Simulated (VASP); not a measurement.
A run of VASP 6.6.1 is set up as follows.

The input POSCAR:

```
BaTe
1.0
    4.2624660000      0.0000000000      0.0000000000
    0.0000000000      4.2624660000      0.0000000000
    0.0000000000      0.0000000000      4.2624660000
Ba Te
1 1
Direct
    0.0000000000      0.0000000000      0.0000000000
    0.5000000000      0.5000000000      0.5000000000
```

INCAR.step1

```
ALGO = Fast
EDIFF = 1E-8
ENCUT = 450
GGA = PE
ISMEAR = 0
LASPH = T
LCHARG = F
LREAL = F
LWAVE = T
NELM = 80
PREC = Accurate
SIGMA = 0.01
```

The input INCAR.step2:

```
ALGO = Exact
EDIFF = 1E-8
ENCUT = 450
GGA = PE
ISMEAR = 0
ISTART = 1
LASPH = T
LCHARG = F
LOPTICS = T
LREAL = F
LWAVE = T
NBANDS = 331
NELM = 1
PREC = Accurate
SIGMA = 0.01
```

Contents of INCAR.step3:

```
ALGO = EVGW0
EDIFF = 1E-8
ENCUT = 450
ENCUTGW = 150
GGA = PE
ISMEAR = 0
ISTART = 1
LASPH = T
LCHARG = F
LREAL = F
LWAVE = F
NBANDS = 331
NBANDSGW = 16
NELMGW = 1
NOMEGA = 50
PREC = Accurate
PRECFOCK = Fast
SIGMA = 0.01
```

KPOINTS

```
k-points
0
Gamma
  4 4 4
```

Potentials or basis: VASP PAW PBE potentials, release 64 (Ba_sv_GW, Te_GW).

Run with:

```sh
$ cat potpaw_PBE.64/Ba_sv_GW/POTCAR potpaw_PBE.64/Te_GW/POTCAR > POTCAR
$ cp INCAR.step1 INCAR
$ mpirun -np 1 vasp_std > vasp.out
$ cp INCAR.step2 INCAR
$ mpirun -np 1 vasp_std > vasp.out
$ cp INCAR.step3 INCAR
$ mpirun -np 1 vasp_std > vasp.out
```

(1) Estimate the quasiparticle gap.

(2) Predict the least direct quasiparticle gap.

(3) Estimate the band gap on the k mesh, mean-field level.

Answers

(1) 1.74 eV.

(2) 1.93 eV.

(3) 0.86 eV, indirect (least direct gap 1.06 eV).

Caveat: screening cutoff and mesh are small and nothing is extrapolated, so the quasiparticle values aren't converged; spin-orbit coupling is left out, which moves the levels of the heavy elements.

The VASP run behind this (2 atoms in its input) needed 5.1 min (wall time) on one MPI rank of Intel Xeon 6975P-C (Granite Rapids). The host was shared with other jobs.

A closer look at the VASP input:

The output of the VASP run above holds a warning:

```
Automatic setting of frequency mesh for GW failed. Frequency mesh
properly not suitable for determining QP energies. Consider
increasing number of kpoints.
```

The frequency grid, with NOMEGA = 50 and OMEGAMAX left to VASP, is too coarse for a Kohn–Sham gap of 0.86 eV. The warning speaks of k-points, but it appears when OMEGAMAX/NOMEGA is more than about half the Kohn–Sham gap, and a denser frequency grid ends it on the same k mesh.

So the calculation was run again with these lines in the INCAR, and nothing else changed:

```
NOMEGA = 96
OMEGAMAX = 30
```

The warning no longer appears. A third run, with NOMEGA = 192, tests whether that is enough.

|  | first run | second run | third run |
| --- | --- | --- | --- |
| quasiparticle gap (eV) | 1.74 | 1.69 | 1.66 |
| least direct quasiparticle gap (eV) | 1.93 | 1.89 | 1.86 |

The gap is not yet settled: the two finer grids differ by 0.03 eV. VASP's default broadening (CSHIFT) shrinks with the grid's spacing, so finer grids also sharpen the poles, and the three values, 1.66 to 1.74 eV, show the uncertainty from this source. The k mesh, the bands and the response cutoff are unchanged, so this says nothing about their convergence.

All runs used VASP 6.6.1, the later ones in a build with local bug fixes that don't change this comparison. The second took 9.0 min on one core of an Intel Xeon 6975P-C, on a shared host.
